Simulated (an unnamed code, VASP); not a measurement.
# GeF2: VASP beside the unnamed code

Aim: how closely do two programs agree when they are given the same cell, functional and k mesh? The cell is taken from a series of runs on this material, whose earlier steps may have relaxed, scaled, displaced or heated it; both programs get it as it stands.

Calculated with the unnamed code; plane waves, with VASP 6.6.1 beside it; PBE.

## Step 1: Set-up

The cell holds 3 atoms: 1 Ge and 2 F. Cell: a = 3.593 Å, b = 3.674 Å, c = 27.600 Å, α = 90.0°, β = 90.0°, γ = 119.3°. Vacuum lies along c.

Structure file:

```
Ge F
1.0
     3.59318    0.00000    0.00000
    -1.79659    3.20514    0.00000
     0.00000    0.00000   27.60000
Ge F
1 2
Direct
  0.00000 0.00000 0.36232
  0.33332 0.66664 0.39635
  0.66668 0.33336 0.32828
```

## Step 2: VASP: zone-centre phonons, PBE, pair 1

Second derivatives magnify differences that forces hide, and they need a tight electronic threshold.

Lines of VASP's logs that name or quote its potential files are left out.

File INCAR:

```
SYSTEM = GeF2
PREC = Accurate
ENCUT = 600
EDIFF = 1E-08
NELM = 120
ISMEAR = 0
SIGMA = 0.01
LREAL = .FALSE.
ALGO = Normal
GGA = PE
NBANDS = 20
LORBIT = 11
LWAVE = .FALSE.
LCHARG = .FALSE.
ISIF = 2
LDIPOL = .TRUE.
IDIPOL = 3
DIPOL = 0.5 0.5 0.362
LVHAR = .TRUE.
IBRION = 8
LASPH = .TRUE.
GGA_COMPAT = .FALSE.
EFERMI = MIDGAP
NELMDL = -8
KPAR = 2
```

File POSCAR:

```
GeF2
1.0
    3.5931813012      0.0000000000      0.0000000000
   -1.7965906506      3.2051398759      0.0000000000
    0.0000000000      0.0000000000     27.6000000000
Ge F
1 2
Direct
    0.0000000000      0.0000000000      0.3623188406
    0.3333206411      0.6666412822      0.3963535544
    0.6666793589      0.3333587178      0.3282841268
```

File KPOINTS:

```
Automatic mesh
0
Gamma
9 9 1
0 0 0
```

PAW data sets: Ge_d and F (PBE family, release 64).

The run is started by

```console
mpirun -np 2 vasp_std
```

Numbers of over 12 decimals in the logs are rounded to 6 here.

What it wrote:

```text
[banner, memory and clock lines left out]
running    2 mpi-ranks, on    1 nodes
 distrk:  each k-point on    1 cores,    2 groups
 distr:  one band on    1 cores,    1 groups

 POSCAR found type information on POSCAR GeF
 POSCAR found :  2 types and       3 ions
 LDA part: xc-table for (Slater+PW92), standard interpolation
 POSCAR, INCAR and KPOINTS ok, starting setup
 FFT: planning ... GRIDC
 FFT: planning ... GRID_SOFT
 FFT: planning ... GRID
 WAVECAR not read
 entering main loop
       N       E                     dE             d eps       ncg     rms          rms(c)
DAV:   1     0.284623705136E+03    0.28462E+03   -0.12854E+04  1088   0.140E+03
DAV:   2     0.367753666637E+02   -0.24785E+03   -0.23865E+03  1380   0.305E+02
DAV:   3    -0.140195064040E+02   -0.50795E+02   -0.50148E+02  1364   0.158E+02
DAV:   4    -0.155397219681E+02   -0.15202E+01   -0.15150E+01  1316   0.353E+01
DAV:   5    -0.155651005957E+02   -0.25379E-01   -0.25375E-01  1232   0.438E+00
DAV:   6    -0.155660511256E+02   -0.95053E-03   -0.95053E-03  1412   0.761E-01
DAV:   7    -0.155660735977E+02   -0.22472E-04   -0.22472E-04  1308   0.810E-02
DAV:   8    -0.155660742249E+02   -0.62719E-06   -0.62711E-06  1488   0.165E-02    0.777E+00
DAV:   9    -0.137587231347E+02    0.18074E+01   -0.99796E+00  1384   0.327E+01    0.286E+00
DAV:  10    -0.137355316792E+02    0.23191E-01   -0.41835E-01  1068   0.428E+00    0.166E+00
DAV:  11    -0.137171966327E+02    0.18335E-01   -0.10628E-01  1084   0.334E+00    0.305E-01
DAV:  12    -0.137170834337E+02    0.11320E-03   -0.16140E-02  1344   0.123E+00    0.106E-01
DAV:  13    -0.137179947931E+02   -0.91136E-03   -0.15674E-03  1060   0.443E-01    0.322E-02
DAV:  14    -0.137180385161E+02   -0.43723E-04   -0.14443E-04  1420   0.137E-01    0.111E-02
[...]
DAV:  20    -0.137183065663E+02   -0.85513E-05   -0.15298E-07  1276   0.202E-03    0.300E-04
DAV:  21    -0.137183120977E+02   -0.55314E-05   -0.14094E-07   968   0.187E-03    0.183E-04
DAV:  22    -0.137183133710E+02   -0.12733E-05   -0.15339E-08  1124   0.947E-04    0.118E-04
DAV:  23    -0.137183140525E+02   -0.68152E-06   -0.57711E-09  1088   0.483E-04    0.651E-05
DAV:  24    -0.137183142813E+02   -0.22877E-06   -0.22056E-09  1084   0.686E-04    0.272E-05
DAV:  25    -0.137183143914E+02   -0.11012E-06   -0.87208E-10  1044   0.357E-04    0.915E-06
DAV:  26    -0.137183144125E+02   -0.21124E-07    0.74693E-12   956   0.102E-04    0.574E-06
DAV:  27    -0.137183144206E+02   -0.80295E-08    0.15784E-10   868   0.408E-05
   1 F= -.13718314E+02 E0= -.13718314E+02  d E =0.000000E+00
 Linear response reoptimize wavefunctions to high precision
DAV:   1    -0.137183144257E+02   -0.51232E-08    0.15994E-10   924   0.415E-05
DAV:   2    -0.137183144256E+02    0.61846E-10    0.16828E-10   800   0.151E-05
 Linear response DOF=           6
 Linear response progress:
  Degree of freedom:   1/  6
       N       E                     dE             d eps       ncg     rms          rms(c)
RMM:   1    -0.186349515710E+00   -0.18635E+00    0.23521E+00  1226   0.317E+01
RMM:   2    -0.191025264760E+00   -0.46757E-02   -0.99154E-03  1823   0.745E-01    0.833E-02
RMM:   3    -0.190540450160E+00    0.48481E-03   -0.97100E-04  1916   0.245E-01    0.445E-02
RMM:   4    -0.189943901148E+00    0.59655E-03   -0.21324E-04  1991   0.133E-01    0.829E-03
RMM:   5    -0.189915620979E+00    0.28280E-04   -0.41998E-05  2118   0.541E-02    0.348E-03
RMM:   6    -0.189902264350E+00    0.13357E-04   -0.10541E-05  2106   0.271E-02    0.651E-04
RMM:   7    -0.189903788780E+00   -0.15244E-05   -0.45247E-06  2133   0.145E-02    0.445E-04
RMM:   8    -0.189905471787E+00   -0.16830E-05   -0.19450E-06  2134   0.845E-03    0.337E-04
RMM:   9    -0.189913460846E+00   -0.79891E-05   -0.82046E-07  2145   0.522E-03    0.154E-04
RMM:  10    -0.189911253072E+00    0.22078E-05   -0.11771E-06  2148   0.338E-03    0.105E-04
RMM:  11    -0.189911541510E+00   -0.28844E-06   -0.14749E-06  2201   0.222E-03    0.129E-04
RMM:  12    -0.189911129247E+00    0.41226E-06   -0.18855E-06  2174   0.155E-03    0.197E-04
RMM:  13    -0.189912525204E+00   -0.13960E-05   -0.14533E-06  2219   0.112E-03    0.103E-04
RMM:  14    -0.189915195775E+00   -0.26706E-05   -0.11033E-06  2192   0.871E-04    0.112E-04
RMM:  15    -0.189915249830E+00   -0.54054E-07   -0.67385E-07  2265   0.552E-04    0.105E-04
RMM:  16    -0.189914219201E+00    0.10306E-05   -0.90891E-07  2184   0.459E-04    0.918E-06
RMM:  17    -0.189914196664E+00    0.22537E-07   -0.74723E-07  2254   0.306E-04    0.103E-06
[...]
RMM:  20    -0.189914228813E+00   -0.27584E-07   -0.31716E-07  2139   0.121E-04    0.844E-06
RMM:  21    -0.189914228167E+00    0.64555E-09   -0.29233E-07  1865   0.904E-05    0.101E-05
RMM:  22    -0.189914259234E+00   -0.31067E-07   -0.24162E-07  2146   0.687E-05    0.867E-06
 first order change of Fermi-energy  -0.75313E-04
 force on displaced ion       1 direction 1 :   2.651   0.000   0.000
 Linear response progress:
  Degree of freedom:   2/  6
       N       E                     dE             d eps       ncg     rms          rms(c)
RMM:   1    -0.186542624530E+00   -0.18654E+00    0.24198E+00  1221   0.322E+01
RMM:   2    -0.191314781204E+00   -0.47722E-02   -0.10060E-02  1835   0.747E-01    0.818E-02
[...]
RMM:   7    -0.202112993174E+00   -0.27548E-03   -0.23741E-04  2209   0.663E-02    0.117E-02
RMM:   8    -0.202255197048E+00   -0.14220E-03   -0.54318E-05  2107   0.292E-02    0.426E-03
RMM:   9    -0.202330859817E+00   -0.75663E-04   -0.26440E-05  2168   0.153E-02    0.219E-03
RMM:  10    -0.202385476835E+00   -0.54617E-04   -0.11627E-05  2109   0.123E-02    0.102E-03
RMM:  11    -0.202393056055E+00   -0.75792E-05    0.14981E-06  2257   0.519E-03    0.748E-04
RMM:  12    -0.202389334992E+00    0.37211E-05    0.16703E-06  2167   0.392E-03    0.338E-04
RMM:  13    -0.202383900895E+00    0.54341E-05    0.19615E-06  2190   0.177E-03    0.288E-04
RMM:  14    -0.202377716170E+00    0.61847E-05    0.91063E-07  2180   0.119E-03    0.116E-04
RMM:  15    -0.202374929337E+00    0.27868E-05    0.95532E-08  2184   0.505E-04    0.527E-05
RMM:  16    -0.202372443648E+00    0.24857E-05    0.13434E-07  2197   0.309E-04    0.573E-05
RMM:  17    -0.202371401592E+00    0.10421E-05   -0.85944E-08  2171   0.199E-04    0.104E-05
RMM:  18    -0.202371061517E+00    0.34008E-06    0.17718E-08  2188   0.116E-04    0.734E-06
RMM:  19    -0.202370974588E+00    0.86930E-07   -0.97700E-08  2133   0.827E-05    0.162E-06
RMM:  20    -0.202370965285E+00    0.93024E-08    0.87722E-10  2172   0.292E-05    0.188E-06
 first order change of Fermi-energy   0.13529E+00
 force on displaced ion       1 direction 3 :  -0.000   0.064   2.003
 Linear response progress:
  Degree of freedom:   4/  6
       N       E                     dE             d eps       ncg     rms          rms(c)
RMM:   1    -0.534909580720E+00   -0.53491E+00    0.69583E-01  3515   0.445E+00
RMM:   2    -0.529993734858E+00    0.49158E-02   -0.10741E-02  2900   0.759E-01    0.906E-02
RMM:   3    -0.531155161156E+00   -0.11614E-02   -0.59228E-04  2875   0.186E-01    0.495E-02
RMM:   4    -0.532434485773E+00   -0.12793E-02   -0.18903E-04  2829   0.104E-01    0.103E-02
RMM:   5    -0.532594399881E+00   -0.15991E-03   -0.21246E-05  3141   0.342E-02    0.424E-03
RMM:   6    -0.532502797086E+00    0.91603E-04   -0.28550E-06  3119   0.137E-02    0.864E-04
RMM:   7    -0.532519013965E+00   -0.16217E-04   -0.42840E-07  3138   0.529E-03    0.332E-04
RMM:   8    -0.532522863157E+00   -0.38492E-05   -0.14820E-07  3246   0.259E-03    0.603E-05
RMM:   9    -0.532523192844E+00   -0.32969E-06   -0.12455E-08  3244   0.982E-04    0.335E-05
RMM:  10    -0.532523064765E+00    0.12808E-06   -0.75793E-09  3346   0.426E-04    0.162E-05
RMM:  11    -0.532523074086E+00   -0.93204E-08   -0.10070E-09  3276   0.202E-04    0.108E-05
 first order change of Fermi-energy  -0.10935E-03
 force on displaced ion       2 direction 1 :  -1.017   0.004  -0.003
 Linear response progress:
  Degree of freedom:   5/  6
       N       E                     dE             d eps       ncg     rms          rms(c)
RMM:   1    -0.535547899921E+00   -0.53555E+00    0.68815E-01  2147   0.443E+00
RMM:   2    -0.530454914120E+00    0.50930E-02   -0.10301E-02  1763   0.761E-01    0.895E-02
RMM:   3    -0.531598568396E+00   -0.11437E-02   -0.57253E-04  1760   0.191E-01    0.489E-02
RMM:   4    -0.532851771589E+00   -0.12532E-02   -0.19216E-04  1772   0.106E-01    0.107E-02
RMM:   5    -0.533001240604E+00   -0.14947E-03   -0.21279E-05  1997   0.351E-02    0.526E-03
RMM:   6    -0.532963127163E+00    0.38113E-04   -0.25155E-06  1921   0.134E-02    0.134E-03
RMM:   7    -0.532938369181E+00    0.24758E-04   -0.53321E-07  1982   0.614E-03    0.488E-04
RMM:   8    -0.532950006925E+00   -0.11638E-04   -0.16557E-07  1903   0.301E-03    0.111E-04
RMM:   9    -0.532949260761E+00    0.74616E-06   -0.18181E-08  2005   0.121E-03    0.540E-05
RMM:  10    -0.532948780586E+00    0.48018E-06   -0.55644E-09  1985   0.500E-04    0.207E-05
RMM:  11    -0.532948652878E+00    0.12771E-06    0.13335E-09  1964   0.254E-04    0.110E-05
RMM:  12    -0.532948787875E+00   -0.13500E-06    0.13523E-09  2008   0.156E-04    0.676E-06
RMM:  13    -0.532948704298E+00    0.83577E-07    0.18902E-08  2009   0.932E-05    0.587E-06
RMM:  14    -0.532948731764E+00   -0.27466E-07    0.15436E-09  2035   0.594E-05    0.174E-06
RMM:  15    -0.532948761762E+00   -0.29998E-07    0.15507E-08  2059   0.290E-05    0.179E-06
RMM:  16    -0.532948742457E+00    0.19305E-07   -0.43263E-10  2031   0.215E-05    0.790E-07
RMM:  17    -0.532948738359E+00    0.40978E-08   -0.15466E-09  2067   0.124E-05    0.489E-07
 first order change of Fermi-energy   0.10685E+00
 force on displaced ion       2 direction 2 :   0.000  -0.895   0.148
 Linear response progress:
  Degree of freedom:   6/  6
       N       E                     dE             d eps       ncg     rms          rms(c)
RMM:   1    -0.569373736229E+00   -0.56937E+00    0.47595E-01  2189   0.434E+00
RMM:   2    -0.550608320354E+00    0.18765E-01   -0.13438E-02  1913   0.903E-01    0.132E-01
RMM:   3    -0.551140914262E+00   -0.53259E-03   -0.15952E-03  1903   0.314E-01    0.666E-02
RMM:   4    -0.551461640726E+00   -0.32073E-03   -0.38474E-04  1996   0.153E-01    0.288E-02
RMM:   5    -0.551915436918E+00   -0.45380E-03   -0.56416E-05  1903   0.621E-02    0.133E-02
RMM:   6    -0.552186788786E+00   -0.27135E-03   -0.27248E-05  1843   0.371E-02    0.447E-03
RMM:   7    -0.552195900197E+00   -0.91114E-05   -0.22885E-06  1968   0.130E-02    0.246E-03
RMM:   8    -0.552206276000E+00   -0.10376E-04   -0.23065E-06  1911   0.719E-03    0.123E-03
RMM:   9    -0.552212383462E+00   -0.61075E-05   -0.43418E-07  1877   0.450E-03    0.786E-04
RMM:  10    -0.552232323071E+00   -0.19940E-04   -0.17551E-06  1939   0.462E-03    0.320E-04
RMM:  11    -0.552233975496E+00   -0.16524E-05    0.46249E-08  2021   0.149E-03    0.235E-04
RMM:  12    -0.552230824056E+00    0.31514E-05   -0.27365E-07  1946   0.135E-03    0.109E-04
RMM:  13    -0.552227609036E+00    0.32150E-05    0.33381E-08  2049   0.617E-04    0.845E-05
RMM:  14    -0.552224367399E+00    0.32416E-05    0.27919E-07  1962   0.568E-04    0.416E-05
RMM:  15    -0.552222737183E+00    0.16302E-05   -0.24503E-07  1978   0.287E-04    0.188E-05
RMM:  16    -0.552221738684E+00    0.99850E-06   -0.31986E-07  2061   0.164E-04    0.103E-05
RMM:  17    -0.552221063190E+00    0.67549E-06   -0.20576E-08  1975   0.120E-04    0.672E-06
RMM:  18    -0.552220838559E+00    0.22463E-06    0.13667E-07  2173   0.802E-05    0.327E-06
RMM:  19    -0.552220832487E+00    0.60720E-08    0.44338E-08  1964   0.457E-05    0.212E-06
 first order change of Fermi-energy  -0.18911E+01
 force on displaced ion       2 direction 3 :   0.000   0.227  -6.059
 Linear response finished
```

From OUTCAR (step 2):

```text
ion  position               nearest neighbor table
   1  0.000  0.000  0.362-   3 2.29   3 2.29   2 2.29   2 2.29   3 2.33   2 2.33
   2  0.333  0.667  0.396-   1 2.29   1 2.29   1 2.33
   3  0.667  0.333  0.328-   1 2.29   1 2.29   1 2.33

  LATTYP: Found a base centered orthorhombic cell.
 ALAT       =     3.5931813012
 B/A-ratio  =     1.7840123318
 C/A-ratio  =     7.6812155264

 Subroutine GETGRP returns: Found  4 space group operations
 (whereof  2 operations were pure point group operations)

The static configuration has the point symmetry C_1h.
 The point group associated with its full space group is C_2h.

 Found     25 irreducible k-points:

   k-points           NKPTS =     25   k-points in BZ     NKDIM =     25   number of bands    NBANDS=     20

   dimension x,y,z NGX =    30 NGY =   30 NGZ =  224
   dimension x,y,z NGXF=    60 NGYF=   60 NGZF=  448

   ENCUT  =  600.0 eV  44.10 Ry    6.64 a.u.   7.18  7.34 55.12*2*pi/ulx,y,z

   NELECT =      28.0000    total number of electrons

 k-points in reciprocal lattice and weights: Automatic mesh
   0.00000000  0.00000000  0.00000000       0.012
   0.11111111 -0.00000000  0.00000000       0.049
   0.22222222 -0.00000000  0.00000000       0.049
   0.33333333  0.00000000  0.00000000       0.049
   0.44444444 -0.00000000  0.00000000       0.049
   0.00000000  0.11111111  0.00000000       0.025
   0.11111111  0.11111111  0.00000000       0.049
   0.22222222  0.11111111  0.00000000       0.049
   0.33333333  0.11111111  0.00000000       0.049
[...]
0.00000000  0.44444444  0.00000000       0.025
   0.11111111  0.44444444  0.00000000       0.025

 dipolmoment           0.000000      0.000000      0.000001 electrons x Angstroem

 average (electrostatic) potential at core
       1 -84.2296       2 -83.8600       3 -83.8600

  Total       -0.3453203     -0.7969617     -0.0914832      0.0000000     -0.0049942      0.0000000
  in kB       -1.7405939     -4.0171019     -0.4611228      0.0000000     -0.0251734      0.0000000
  external PRESSURE =      -2.0729395 kB  Pullay stress =       0.0000000 kB

  energy-cutoff  :      600.00
  volume of cell :      317.86
      direct lattice vectors                 reciprocal lattice vectors
     3.593181301  0.000000000  0.000000000     0.278304910  0.155999432  0.000000000
    -1.796590651  3.205139876  0.000000000     0.000000000  0.311998864  0.000000000
     0.000000000  0.000000000 27.600000000     0.000000000  0.000000000  0.036231884

 POSITION                                       TOTAL-FORCE (eV/Angst)
 -----------------------------------------------------------------------------------
      0.00000      0.00000     10.00000         0.000000      0.000000      0.000000
      0.00000      2.13668     10.93936         0.000000     -0.002751      0.006146
      1.79659      1.06846      9.06064        -0.000000      0.002751     -0.006146
 -----------------------------------------------------------------------------------
    total drift:                                0.000000      0.000004      0.000339

 Eigenvectors and eigenvalues of the dynamical matrix
 ----------------------------------------------------

   1 f  =   10.392664 THz    65.299036 2PiTHz  346.661969 cm-1    42.980587 meV
             X         Y         Z           dx          dy          dz
      0.000000  0.000000 10.000000     0.000000    0.017370   -0.263123
      0.000000  2.136679 10.939358    -0.000000   -0.016733    0.681874
      1.796591  1.068461  9.060642     0.000000   -0.016733    0.681874

   2 f  =    7.530780 THz    47.317289 2PiTHz  251.199797 cm-1    31.144791 meV
             X         Y         Z           dx          dy          dz
      0.000000  0.000000 10.000000     0.000000   -0.000000   -0.000000
      0.000000  2.136679 10.939358    -0.000000   -0.075522    0.703062
      1.796591  1.068461  9.060642     0.000000    0.075522   -0.703062

   3 f  =    6.578264 THz    41.332451 2PiTHz  219.427264 cm-1    27.205501 meV
             X         Y         Z           dx          dy          dz
      0.000000  0.000000 10.000000     0.000000   -0.000000   -0.000000
      0.000000  2.136679 10.939358     0.707107   -0.000000   -0.000000
      1.796591  1.068461  9.060642    -0.707107    0.000000    0.000000

   4 f  =    6.319363 THz    39.705727 2PiTHz  210.791251 cm-1    26.134772 meV
             X         Y         Z           dx          dy          dz
      0.000000  0.000000 10.000000    -0.000000   -0.000000    0.000000
      0.000000  2.136679 10.939358    -0.000000   -0.703062   -0.075522
      1.796591  1.068461  9.060642     0.000000    0.703062    0.075522

   5 f  =    0.018107 THz     0.113772 2PiTHz    0.603996 cm-1     0.074886 meV
             X         Y         Z           dx          dy          dz
      0.000000  0.000000 10.000000    -0.000000   -0.808158    0.000539
      0.000000  2.136679 10.939358    -0.000000   -0.416462    0.000178
      1.796591  1.068461  9.060642    -0.000000   -0.416462    0.000178

   6 f  =    0.003730 THz     0.023439 2PiTHz    0.124433 cm-1     0.015428 meV
             X         Y         Z           dx          dy          dz
      0.000000  0.000000 10.000000     0.810659   -0.000000    0.000000
      0.000000  2.136679 10.939358     0.414024   -0.000000    0.000000
      1.796591  1.068461  9.060642     0.414024   -0.000000    0.000000

   7 f/i=    3.908413 THz    24.557284 2PiTHz  130.370627 cm-1    16.163890 meV
             X         Y         Z           dx          dy          dz
      0.000000  0.000000 10.000000     0.000000    0.005135   -0.964614
      0.000000  2.136679 10.939358    -0.000000   -0.005685   -0.186319
      1.796591  1.068461  9.060642    -0.000000   -0.005685   -0.186319

   8 f/i=    5.101256 THz    32.052135 2PiTHz  170.159577 cm-1    21.097089 meV
             X         Y         Z           dx          dy          dz
      0.000000  0.000000 10.000000    -0.585518   -0.000000   -0.000000
      0.000000  2.136679 10.939358     0.573223    0.000000    0.000000
      1.796591  1.068461  9.060642     0.573223    0.000000    0.000000

   9 f/i=    5.129379 THz    32.228842 2PiTHz  171.097681 cm-1    21.213399 meV
             X         Y         Z           dx          dy          dz
      0.000000  0.000000 10.000000    -0.000000    0.588687    0.016916
      0.000000  2.136679 10.939358     0.000000   -0.571181   -0.018251
      1.796591  1.068461  9.060642     0.000000   -0.571181   -0.018251

 ELASTIC MODULI CONTR FROM IONIC RELAXATION (kBar)
 Direction    XX          YY          ZZ          XY          YZ          ZX
 --------------------------------------------------------------------------------
 XX        -133.2972   -127.7427   -105.1543     -0.0000      5.2843      0.0000
 YY        -127.7427   -122.4349   -100.8562     -0.0000      4.5140      0.0000
 ZZ        -105.1543   -100.8562    -83.4098     -0.0000      1.1663      0.0000
 XY          -0.0000     -0.0000     -0.0000     -0.0327     -0.0000      1.1555
 YZ           5.2843      4.5140      1.1663     -0.0000    -19.9530      0.0000
 ZX           0.0000      0.0000      0.0000      1.1555      0.0000    -40.8030
 --------------------------------------------------------------------------------

 vacuum level on the upper side and lower side of the slab         1.128         1.128
```

The gap is read on the k-mesh alone, so it is an upper bound where the band edges lie off the mesh. Energies printed during the response cycles are not total energies of the cell.

## Rerun: the dipole correction in a response run

The input of VASP's phonon run in step 2 combines linear response (IBRION = 8) with the dipole correction (LDIPOL). VASP doesn't warn of that, but in this version the combination can spoil the modes that move atoms along the normal. The modes show it: a free slab can be moved in any direction at no cost, so three of them must be zero, yet only two lie within 10 cm⁻¹ of zero.

The rerun leaves the dipole correction out. Changes to INCAR:

```diff
-LDIPOL = .TRUE.
-IDIPOL = 3
-DIPOL = 0.5 0.5 0.362
-LVHAR = .TRUE.
-KPAR = 2
+KPAR = 4
```

KPAR shares the k points among the ranks. The runs of the test:

| run | LDIPOL |
| --- | --- |
| first run | on |
| rerun | off |
| finite displacements | on |

The modes in cm⁻¹, with imaginary ones negative and each column sorted, so that a row need not be the same vibration throughout:

| no. | first run | rerun | finite displacements |
| --- | --- | --- | --- |
| 1 | -171.1 | -171.1 | -170.9 |
| 2 | -170.2 | -170.2 | -169.4 |
| 3 | -130.4 | -0.8 | -0.3 |
| 4 | 0.1 | 0.1 | 0.4 |
| 5 | 0.6 | 0.6 | 0.7 |
| 6 | 210.8 | 210.8 | 210.3 |
| 7 | 219.4 | 219.4 | 220.0 |
| 8 | 251.2 | 250.4 | 249.9 |
| 9 | 346.7 | 266.5 | 271.0 |

Finite displacements (IBRION = 6) are an independent check, and do work with the dipole correction. Row by row, the rerun and that check differ by at most 4.5 cm⁻¹. The first run was on 2 MPI ranks of Intel Xeon 6975P-C (Granite Rapids), shared host. The new runs used another build of VASP 6.6.1, on 4 MPI ranks of AMD EPYC (Zen 3) in a virtual machine, shared host.

Row by row, the first run and the rerun differ most at no. 3 (-130.4 against -0.8 cm⁻¹) and no. 9 (346.7 against 266.5 cm⁻¹). These values supersede the first ones. Other numbers and conclusions above still rest on the first settings, and may be off too.

(Part 1 of 3 ends here.)

[Lines on the potential files, build, host, timing and source positions are cut from VASP's logs without a mark.]

[Logs are printed without paths, hosts, clocks, repeated set-up lines and the standing remarks that a program may print on its own settings, such as how far it seeks lower states.]

[Hosts, paths, dates, database ids (printed as entryN), source tags and the programs' standing remarks are cut or masked in the printed files.]

[VASP runs that did not converge can be left out without a line of their own.]
